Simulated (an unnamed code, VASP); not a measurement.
# HfMg (Mg-Hf-Hf-Mg stack, (111) layers): VASP beside the unnamed code

One calculation is typed for both programs; each brings its own data sets. How far apart do they land? The cell is taken from a series of runs on this material, whose earlier steps may have relaxed, scaled, displaced or heated it; both programs get it as it stands.

Calculated with the unnamed code; plane waves, with VASP 6.6.1 beside it; PBEsol.

## Step 1: Set-up

The cell holds 4 atoms: 2 Mg and 2 Hf. Cell: a = 3.117 Å, b = 3.117 Å, c = 39.312 Å, α = 90.0°, β = 90.0°, γ = 120.0°. It derives from HfMg. Vacuum lies along c.

## Step 2: unnamed code: zone-centre phonons, PBEsol

The unnamed code runs on its PAW soft_1 files.

Second derivatives magnify differences that forces hide, and they need a tight electronic threshold.

The input, input.yaml:

```yaml
crystal:
  lattice:
    - [3.1166011714, 0.0, 0.0]
    - [-1.5583005857, 2.6990557879, 0.0]
    - [0.0, 0.0, 39.3118247865]
  atoms:
    - { symbol: Mg, position: [0.0, 0.0, 0.1398480841] }
    - { symbol: Hf, position: [0.3333333333, 0.6666666667, 0.2084173806] }
    - { symbol: Hf, position: [0.6666666667, 0.3333333333, 0.2686886836] }
    - { symbol: Mg, position: [0.0, 0.0, 0.3372579801] }
  periodic: [true, true, false]
kpoints:
  mp_grid: { grid: [6, 6, 1] }
hamiltonian:
  xc: pbesol
  pseudopotentials: { kind: paw, paw: { folder: soft_1 }, xc_functional: pbe }
scf:
  occupations: { method: methfessel_paxton, width: 0.2 }
output:
  eigenvalues: true
phonons:
  method: dfpt
  qmesh: [2, 2, 1]
  temperatures: { t_max: 1000, t_step: 50 }
  qpath:
    path:
      - [0.0, 0.0, 0.0]
      - [0.5, 0.0, 0.0]
      - [0.33333333, 0.33333333, 0.0]
      - [0.0, 0.0, 0.0]
    npoints: 10
```

The run is started by

```
dft run input.yaml --threads 4 --pin off --max-ram 12288MiB --backend cpu --events-out ev --progress --plain --runs-dir out
```

Numbers of over 12 decimals in the logs are rounded to 6 here.

Output:

```text
Warning: crystal.symmetry: narrowed to the stabiliser of the run's FFT grids — unitary ops 12 → 6. A phonons.method: dfpt run fills in the rows of the dynamical matrix that it does not solve by its symmetry operations, which is exact only for operations that map its FFT grids onto themselves: filled in by any other, the frequencies could depend on the order in which like atoms are typed, or, by more than the grids' own error, on where the crystal sits among the grids' points. Excluded: 6 operations. The run can therefore solve more perturbations, solve them on more k-points, or both, and cost more. [rest of the remark cut]
Engine: dft, aarch64-unknown-linux-gnu
Pseudopotentials: kind: paw
Pseudopotential: Mg, paw, valence charge 10, recommended cutoff 420 eV (normal), soft_1/Mg.paw
Pseudopotential: Hf, paw, valence charge 26, recommended cutoff 420 eV (normal), soft_1/Hf.paw
Functional definition: PBEsol
  exchange = pbesol_x
  correlation = pbesol_c
Crystal: 4 atoms, lattice volume = 330.686 Å³
Basis set: ecut = 420 eV, 6431 PW (Γ), exchange–correlation on 48×48×540 points (8 copies of the dense FFT grid, shifted against one another)
Bands: 44, of which v1, the nominal top of the filled ones, is band 36 counted from 1 (35 counted from 0)
Symmetry: 12 space group operations
k-points: 7 of 36 (irreducible under 6 space group operations, time reversal used)
Non-local potential: Mg, projectors of the file, l = 0: 3, l = 1: 2, l = 2: 1
Non-local potential: Hf, projectors of the file, l = 0: 3, l = 1: 2, l = 2: 2, l = 3: 3
PAW form: soft (Blöchl's): semilocal exchange-correlation on the pseudo side does not see the compensation charge
PAW frozen core: Mg, regenerated for the run's functional, and the local potential with it (the file was generated under x = pbe(κ = 0.804, μ = 0.219515), c = pbe(β = 0.066725))
PAW frozen core: Hf, regenerated for the run's functional, and the local potential with it (the file was generated under x = pbe(κ = 0.804, μ = 0.219515), c = pbe(β = 0.066725))
PAW one-centre angular grid: Mg, 110 points (default); XC on 64 Gauss nodes
PAW one-centre angular grid: Hf, 590 points (default); XC on 64 Gauss nodes
Initial density: superposition of atomic densities (neutral atoms: chi_scale 0, normalization atom)
Initial wavefunctions: pseudopotential atomic-orbital guess
Functional: x = pbesol(κ = 0.804, μ = 0.123457), c = pbesol(β = 0.046)
SCF iter   1: F=—  HF=-35023.422144 eV  |F-HF|=—  |Δ(HF+E_count)|=         —  Δρ=2.38e-2  dr2=4.40e1  ethr=3.10e-3  ⟨swp⟩=12.6  Hψ=1811  notcnv=0
preconditioner: auto → LDOS  [insulator: Δε(μ)=0.198 eV  Ē_g=11.343 eV  σ=0.200 eV  W_gap=0.60  n_scr=26 (ndim 8)  ℏωp=12.9 eV  f_vac=0.697  D(μ)=6.49/eV (n_scr^D=22)  ε∞_Penn≈2.3  β→1.0]
SCF iter   2: F=—  HF=-35022.905042 eV  |F-HF|=—  |Δ(HF+E_count)|=   5.17e-1  S|Δr|=    0.00e0  Δρ=2.34e-2  dr2=3.44e1  ethr=3.10e-3  ⟨swp⟩=5.0  Hψ=753  notcnv=0  defer=6
SCF iter   3: F=—  HF=-35020.695841 eV  |F-HF|=—  |Δ(HF+E_count)|=    2.21e0  S|Δr|=    0.00e0  Δρ=5.64e-3  dr2=5.93e-1  ethr=3.10e-3  ⟨swp⟩=5.1  Hψ=733  notcnv=0  defer=11
SCF iter   4: F=—  HF=-35020.677131 eV  |F-HF|=—  |Δ(HF+E_count)|=   1.87e-2  S|Δr|=    0.00e0  Δρ=2.67e-3  dr2=2.12e-2  ethr=8.23e-4  ⟨swp⟩=3.3  Hψ=624  notcnv=0  defer=14
SCF iter   5: F=—  HF=-35020.655351 eV  |F-HF|=—  |Δ(HF+E_count)|=   2.18e-2  S|Δr|=    0.00e0  Δρ=9.48e-4  dr2=4.42e-3  ethr=2.95e-5  ⟨swp⟩=3.1  Hψ=703  notcnv=0  defer=14
SCF iter   6: F=—  HF=-35020.655203 eV  |F-HF|=—  |Δ(HF+E_count)|=   1.47e-4  S|Δr|=    0.00e0  Δρ=3.54e-4  dr2=1.04e-3  ethr=6.13e-6  ⟨swp⟩=3.1  Hψ=564  notcnv=0  defer=14
SCF iter   7: F=—  HF=-35020.655203 eV  |F-HF|=—  |Δ(HF+E_count)|=   2.90e-7  S|Δr|=    0.00e0  Δρ=1.90e-4  dr2=4.32e-4  ethr=1.44e-6  ⟨swp⟩=3.1  Hψ=518  notcnv=0  defer=14
SCF iter   8: F=—  HF=-35020.655171 eV  |F-HF|=—  |Δ(HF+E_count)|=   3.19e-5  S|Δr|=    0.00e0  Δρ=5.99e-5  dr2=4.17e-5  ethr=6.00e-7  ⟨swp⟩=2.6  Hψ=433  notcnv=0  defer=14
SCF iter   9: F=—  HF=-35020.655157 eV  |F-HF|=—  |Δ(HF+E_count)|=   1.42e-5  S|Δr|=    0.00e0  Δρ=2.13e-5  dr2=3.30e-6  ethr=5.79e-8  ⟨swp⟩=3.3  Hψ=556  notcnv=0  defer=14
SCF iter  10: F=—  HF=-35020.655074 eV  |F-HF|=—  |Δ(HF+E_count)|=   8.32e-5  S|Δr|=    0.00e0  Δρ=6.69e-6  dr2=8.66e-8  ethr=4.58e-9  ⟨swp⟩=3.1  Hψ=674  notcnv=0  defer=14
SCF iter  11: F=—  HF=-35020.655074 eV  |F-HF|=—  |Δ(HF+E_count)|=   7.29e-8  S|Δr|=    0.00e0  Δρ=1.30e-6  dr2=7.97e-9  ethr=1.20e-10  ⟨swp⟩=3.3  Hψ=743  notcnv=0  defer=14
SCF iter  12: F=—  HF=-35020.655074 eV  |F-HF|=—  |Δ(HF+E_count)|=   5.47e-9  S|Δr|=    0.00e0  Δρ=3.70e-7  dr2=5.22e-10  ethr=1.11e-11  ⟨swp⟩=3.0  Hψ=579  notcnv=0  defer=14
SCF iter  13: F=—  HF=-35020.655074 eV  |F-HF|=—  |Δ(HF+E_count)|=   1.21e-9  S|Δr|=    0.00e0  Δρ=9.69e-8  dr2=2.37e-11  ethr=1.00e-12  ⟨swp⟩=3.1  Hψ=724  notcnv=0  defer=14
SCF iter  14: F=-35020.655074 eV  HF=-35020.655074 eV  |F-HF|=6.55e-11  |Δ(HF+E_count)|=  3.06e-10  S|Δr|=    0.00e0  Δρ=2.63e-8  dr2=1.58e-12  ethr=1.00e-12  ⟨swp⟩=24.0  Hψ=2921  notcnv=0
SCF 1 converged in 14 iterations: F = -35020.655074 eV  dr2 = 1.58e-12
  greatest PAW one-centre occupation: 1.000 electrons in one spin orbital (limit 2), on the Mg atom at site 3 (counted from 0), in its partial waves of l = 0
phonons: the bands overlap, so this run is a metal and interpolates without the dipole-dipole term. If the crystal is really an insulator or semiconductor, its LO-TO splitting is missing
NSCF: frozen V_eff on 7 k-points
NSCF: frozen V_eff on 13 k-points
DFPT response loops at q = (0, 0, 0) (fractional): preconditioner auto → none (partly filled bands, converged f_vac=0.696); β = 0.50; Broyden in place of MSR1
NSCF: frozen V_eff on 26 k-points
DFPT response loops at q = (0, -0.5, 0) (fractional): mixed as the last ones told, above
SCF converged after 14 iterations
Stability not checked: this state was not tested for a lower state beside it, because cold or Methfessel-Paxton smearing, or corrected tetrahedra, fill the levels in a way that the test cannot read (fill_not_monotonic; see scf.lower_state_search)
Free energy (F): -35020.655074 eV
Harris-Foulkes:  -35020.655074 eV  (|F-HF|=6.55e-11)
Internal energy: -35020.646102 eV  (E = F + TS)
E sigma→0 (E₀):  -35020.652831 eV
Entropy (-TS):   -0.008971 eV (-2.243 meV/atom)
Fermi energy:    -4.251531 eV
--- Per-component energies (eV) ---
  E_band       = -2080.418858
  E_kinetic    = 959.101583
  E_local      = -417317.267649  (includes V_loc(G=0)·N_el)
  E_nonlocal   = 521.078913
  E_hartree    = 207269.750468
  E_xc         = -580.313404
  E_vxc        = -575.360320  (∫ρ·V_xc dr)
  E_paw        = -15731.011685  (= ΣΔE_a)
  E_vpaw       = -207.472042  (= ΣTr[D̂ρ^β])
  E_aug_tail   = -0.000102  (compensation charges beyond the density's cutoff)
  E_ewald      = 189855.395938
  E_core_change = 2.619837  (= ΣΔE_core)
  E_smearing   = -0.008971  (= −TS)
  E_closure    = -0.000000  (closes the sum)
  Σ components = -35020.655074   (vs F -35020.655074, Δ=0.00e0)
--- Band table (eV; the first three rows and the last of 7) ---
  k-point 0: bands = [... 32 lower, -8.6576, -7.9803, -4.9323, -4.5973, -3.0064, -2.9888, -2.9888, -2.6989, ... 4 higher]
  k-point 1: bands = [... 32 lower, -8.0944, -7.1951, -4.8295, -4.5221, -3.8275, -3.3611, -3.0411, -2.3355, ... 4 higher]
  k-point 2: bands = [... 32 lower, -6.9767, -6.1896, -5.3047, -4.2823, -4.0897, -3.2850, -2.3253, -2.3128, ... 4 higher]
  k-point 6: bands = [... 32 lower, -5.5916, -5.0081, -4.7712, -4.7712, -4.6744, -3.3091, -3.3091, -1.7349, ... 4 higher]
  ° read free of the cell's end (the report's vacuum.weakly_bound_levels)
--- Phonons (Γ-DFPT): 8 representative perturbations + reference (Σ response iterations 40) ---
  ASR residual: 3.856e-5 → 0.000e0 eV/Å²; symmetrization residual: 7.312e-6 eV/Å²
  The last average, over the group as it would stand without the narrowing to the FFT grids, took up to 4.745e-6 eV/Å² of the zone centre's force constants
  ASR residual per site (eV/Å²): 2.90e-5 1.20e-5 1.04e-5 3.86e-5
  Γ frequencies (cm⁻¹): 0.00 0.00 0.00 62.01 62.01 77.91 77.91 91.80 91.80 116.98 170.07 176.28
--- Phonons (arbitrary-q DFPT): 2 irreducible q on the 2×2×1 mesh ---
  q = [0.0000, 0.0000, 0.0000] (star 1, of the zone-centre solve; hermiticity 1.74e-6, symmetrization 1.51e-11, taken by the last average 5.63e-7): -0.00 0.00 0.00 62.01 62.01 77.91 77.91 91.80 91.80 116.98 170.07 176.28
  q = [0.0000, -0.5000, 0.0000] (star 3, 12 solved perturbations on 13 of 36 k-point pairs; hermiticity 1.85e-6, symmetrization 1.53e-9, taken by the last average 1.03e-6): 64.93 89.45 104.82 123.66 136.75 144.52 152.70 161.36 166.20 166.80 234.91 241.86
  sum rule: each row above includes the acoustic sum rule's correction from the zone centre's row sums; it moved no ω² by more than (0.66 cm⁻¹)²
  mesh force constants: q→R imaginary residual 1.23e-17; ASR residual 3.856e-5 → 0.000e0 eV/Å²; symmetrization residual 7.105e-15 eV/Å²
  interpolated dispersion: 31 rows × 12 modes
  density of states and harmonic sums: on the 24×24×1 q-mesh, interpolated from the force constants of a 2×2×1 supercell (no non-analytic term)
  largest difference from the sums on the solved wave vectors: F 1.47e-1 eV, S 2.07e-4 and C_V 5.97e-5 eV/K
  zero-point energy: 0.100592 eV/cell   skipped modes (ω ≤ 0): 7, of them read as no rigid motion or as one in doubt: 4 (5.208e-2 modes/cell left out, lowest -9.99 cm⁻¹)   left out of the sums: 4.77e-3 of the cell's modes: C_V's classical limit lies that fraction below 3 k_B per atom; for a crystal, a wire or a layer, F and S can be off by more, and a phonons.interpolated_qmesh denser along its periods is the remedy for the sampling
```

The job ended after 2.4 min (4 threads of Arm Neoverse V2, shared host; peak memory 1.4 GiB).

The column dr2 measures how far the density is from self-consistency, as an energy; F and HF (Harris–Foulkes) agree once it is small.

(Continued in part 2 of 3.)

[Lines on the potential files, build, host, timing and source positions are cut from VASP's logs without a mark.]

[Logs are printed without paths, hosts, clocks, repeated set-up lines and the standing remarks that a program may print on its own settings, such as how far it seeks lower states.]

[Hosts, paths, dates, database ids (printed as entryN), source tags and the programs' standing remarks are cut or masked in the printed files.]

[VASP runs that did not converge can be left out without a line of their own.]
